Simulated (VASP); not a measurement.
# TaN (Fm-3m) in VASP: vibrations by perturbation theory with PBEsol

Aim: the vibrations by perturbation theory of TaN with PBEsol.

Everything below comes from runs of VASP 6.6.1. Logs are shortened: lines on timing, memory, paths and dates and some standing lists are left out, and cuts for length are marked.

## (1) The cell of the first run

Symmetry: Fm-3m, No. 225, cubic system. The conventional cell has a = 4.317 Å, b = 4.317 Å, c = 4.317 Å, α = 90.00°, β = 90.00°, γ = 90.00°. Within 2.9 Å of Ta (site symmetry m-3m) lie 6 N at 2.16 Å. Within 2.9 Å of N (site symmetry m-3m) lie 6 Ta at 2.16 Å.

## (2) Vibrations by perturbation theory, PBEsol

INCAR reads:

```
SYSTEM = TaN
  PREC = Accurate
  ENCUT = 520
  EDIFF = 1E-8
  ISMEAR = -1
  SIGMA = 0.15
  LREAL = .FALSE.
  LASPH = .TRUE.
  NELM = 100
  ALGO = Normal
  ISIF = 2
  LWAVE = .FALSE.
  LCHARG = .FALSE.
  GGA = PS
  IBRION = 8
  NSW = 1
```

KPOINTS reads:

```
Automatic mesh
0
G
  16 16 16
  0 0 0
```

POSCAR reads:

```
TaN
1.0
    0.0000000000      2.1586474383      2.1586474383
    2.1586474383      0.0000000000      2.1586474383
    2.1586474383      2.1586474383      0.0000000000
Ta N
1 1
Direct
    0.5000000000      0.5000000000      0.5000000000
    0.0000000000      0.0000000000      0.0000000000
```

Potentials or basis: VASP PAW PBE potentials, release 64 (Ta_pv, N).

The run is started by

```sh
> cat potpaw_PBE.64/Ta_pv/POTCAR potpaw_PBE.64/N/POTCAR > POTCAR
> mpirun -np 1 vasp_std > vasp.out
```

OUTCAR:

```text
SYSTEM = TaN
   PREC = Accurate
   ENCUT = 520
   EDIFF = 1E-8
   ISMEAR = -1
   LREAL = .FALSE.
   LASPH = .TRUE.
   NELM = 100
   ISIF = 2
   GGA = PS
   IBRION = 8
   NSW = 1

 ion  position               nearest neighbor table
   1  0.500  0.500  0.500-   2 2.16   2 2.16   2 2.16   2 2.16   2 2.16   2 2.16
   2  0.000  0.000  0.000-   1 2.16   1 2.16   1 2.16   1 2.16   1 2.16   1 2.16

  LATTYP: Found a face centered cubic cell.
 ALAT       =     4.3172948766

  Lattice vectors:

 A1 = (   0.0000000000,   2.1586474383,   2.1586474383)
 A2 = (   2.1586474383,   0.0000000000,   2.1586474383)
 A3 = (   2.1586474383,   2.1586474383,   0.0000000000)

Analysis of symmetry for initial positions (statically):
=====================================================================
 Subroutine PRICEL returns:
 Original cell was already a primitive cell.

 Routine SETGRP: Setting up the symmetry group for a
 face centered cubic supercell.

 Subroutine GETGRP returns: Found 48 space group operations
 (whereof 48 operations were pure point group operations)
 out of a pool of 48 trial point group operations.

The static configuration has the point symmetry O_h .

Analysis of symmetry for dynamics (positions and initial velocities):
=====================================================================
 Subroutine PRICEL returns:
 Original cell was already a primitive cell.

 Routine SETGRP: Setting up the symmetry group for a
 face centered cubic supercell.

 Subroutine GETGRP returns: Found 48 space group operations
 (whereof 48 operations were pure point group operations)
 out of a pool of 48 trial point group operations.

The dynamic configuration has the point symmetry O_h .

 Subroutine INISYM returns: Found 48 space group operations
 (whereof 48 operations are pure point group operations),
 and found     1 'primitive' translations

[... 521 lines left out ...]

 VOLUME and BASIS-vectors are now :
 -----------------------------------------------------------------------------
  energy-cutoff  :      520.00
  volume of cell :       20.12
      direct lattice vectors                 reciprocal lattice vectors
     0.000000000  2.158647438  2.158647438    -0.231626523  0.231626523  0.231626523
     2.158647438  0.000000000  2.158647438     0.231626523 -0.231626523  0.231626523
     2.158647438  2.158647438  0.000000000     0.231626523  0.231626523 -0.231626523

 POSITION                                       TOTAL-FORCE (eV/Angst)
 -----------------------------------------------------------------------------------
      2.15865      2.15865      2.15865        -0.000000     -0.000000     -0.000000
      0.00000      0.00000      0.00000         0.000000      0.000000      0.000000
 -----------------------------------------------------------------------------------
    total drift:                                0.000000     -0.000000     -0.000000

  FREE ENERGIE OF THE ION-ELECTRON SYSTEM (eV)
  ---------------------------------------------------
  free  energy   TOTEN  =       -23.1941124631 eV

  energy  without entropy=      -23.1363570678  energy(sigma->0) =      -23.16523477

[... ionic steps 2 to 3 ...]

--------------------------------------- Ionic step        4  -------------------------------------------

------------------------ aborting loop because EDIFF is reached ----------------------------------------

[... ionic steps 5 to 6 ...]

--------------------------------------- Ionic step        7  -------------------------------------------

 Free energy of the ion-electron system (eV)
  ---------------------------------------------------
  ---------------------------------------------------
  free energy    TOTEN  =        -0.23451682 eV

  energy without entropy =       -0.23451682

------------------------ aborting loop because EDIFF is reached ----------------------------------------

 INTERNAL STRAIN TENSOR  FOR ION    2  DIRECTION 1   (eV/Angst):
 -----------------------------------------------------------------------------
     0.05316 -0.00000  0.00000
    -0.00000 -0.02477 -0.00000
     0.00000 -0.00000 -0.02477

 INTERNAL STRAIN TENSOR FOR ION    2 for displacements in x,y,z  (eV/Angst):
          X           Y           Z          XY          YZ          ZX
  --------------------------------------------------------------------------------
  x     0.00000     0.00000     0.00000     0.00000     0.00000     0.00000
  y     0.00000     0.00000     0.00000     0.00000     0.00000     0.00000
  z     0.00000     0.00000     0.00000     0.00000     0.00000     0.00000

 SECOND DERIVATIVES (NOT SYMMETRIZED)
 ------------------------------------
               1X          1Y          1Z          2X          2Y          2Z
  1X   -10.322629    0.000000    0.000000   10.322629    0.000000    0.000000
  1Y     0.000000  -10.322629    0.000000    0.000000   10.322629    0.000000
  1Z     0.000000    0.000000  -10.322629    0.000000    0.000000   10.322629
  2X    10.318371    0.000000    0.000000  -10.318371    0.000000    0.000000
  2Y     0.000000   10.318371    0.000000    0.000000  -10.318371    0.000000
  2Z     0.000000    0.000000   10.318371    0.000000    0.000000  -10.318371

 Eigenvectors and eigenvalues of the dynamical matrix
 ----------------------------------------------------

   1 f  =   13.930503 THz    87.527934 2PiTHz  464.671573 cm-1    57.611906 meV
             X         Y         Z           dx          dy          dz
      2.158647  2.158647  2.158647    -0.268042    0.000000   -0.000000
      0.000000  0.000000  0.000000     0.963407   -0.000000    0.000000
[... 21 lines left out ...]
   6 f/i=    0.000742 THz     0.004663 2PiTHz    0.024755 cm-1     0.003069 meV
             X         Y         Z           dx          dy          dz
      2.158647  2.158647  2.158647     0.159649   -0.936510   -0.160048
      0.000000  0.000000  0.000000     0.044418   -0.260558   -0.044529

--------------------------------------------------------------------------------------------------------

 ELASTIC MODULI CONTR FROM IONIC RELAXATION (kBar)
 Direction    XX          YY          ZZ          XY          YZ          ZX
 --------------------------------------------------------------------------------
 XX           0.0000      0.0000      0.0000      0.0000      0.0000      0.0000
 YY           0.0000      0.0000      0.0000      0.0000      0.0000      0.0000
 ZZ           0.0000      0.0000      0.0000      0.0000      0.0000      0.0000
 XY           0.0000      0.0000      0.0000      0.0000      0.0000      0.0000
 YZ           0.0000      0.0000      0.0000      0.0000      0.0000      0.0000
 ZX           0.0000      0.0000      0.0000      0.0000      0.0000      0.0000
 --------------------------------------------------------------------------------
```

stdout:

```text
POSCAR found type information on POSCAR TaN
 POSCAR found :  2 types and       2 ions
 scaLAPACK will be used
 -----------------------------------------------------------------------------
|                                                                             |
|                                                                             |
|     You enforced a specific xc type in the INCAR file but a different [...] |
[... 32 lines left out ...]
 Linear response reoptimize wavefunctions to high precision
 Linear response DOF=           2
 Linear response progress:
 first order change of Fermi-energy   0.28798E-03
 force on displaced ion       1 direction 1 : -10.323   0.000   0.000
 Linear response progress:
 first order change of Fermi-energy  -0.69137E-04
 force on displaced ion       2 direction 1 : -10.318   0.000   0.000
 Linear response finished
```

Run time: 4.8 min. Hardware: 1 thread of Intel Xeon 8259CL, shared host; peak memory 0.33 GiB.

What came out:

- Highest phonon frequency at Γ: 465 cm⁻¹

Phonon frequencies in cm⁻¹ (negative: imaginary):
```tsv
q point	frequencies
(0.000, 0.000, 0.000)	0 0 0 465 465 465
```

Caveat: the cell stands under pressure or tension, which shifts response properties; spin-orbit coupling is left out, which moves the levels of the heavy elements.

Checking the settings:

The output of the VASP run above holds a warning:

```
Your highest band is occupied at some k-points! Unless you are
performing a calculation for an insulator or semiconductor, without
unoccupied bands, you have included TOO FEW BANDS!! Please increase
the parameter NBANDS in file INCAR to ensure that the highest band
is unoccupied at all k-points. It is always recommended to include
a few unoccupied bands to accelerate the convergence of
molecular-dynamics runs (even for insulators or semiconductors),
since the presence of unoccupied bands improves wavefunction
prediction and helps to suppress 'band-crossings'.
```

With 12 bands the highest one wasn't always empty. A run without an empty band can't tell whether further states should be occupied, and if they should, its results are off.

So the calculation was run again with this line in the INCAR, and nothing else changed:

```
NBANDS = 18
```

The warning no longer appears.

|  | first run | second run |
| --- | --- | --- |
| lowest mode of the calculated cell (cm⁻¹) | 0 | 0 |
| highest mode of the calculated cell (cm⁻¹) | 465 | 465 |

Here the values hardly move, which could only be known by checking.

Both runs used VASP 6.6.1, the later one in a build with local bug fixes. The second took 137 s on one core of an Intel Xeon 6975P-C, on a shared host.
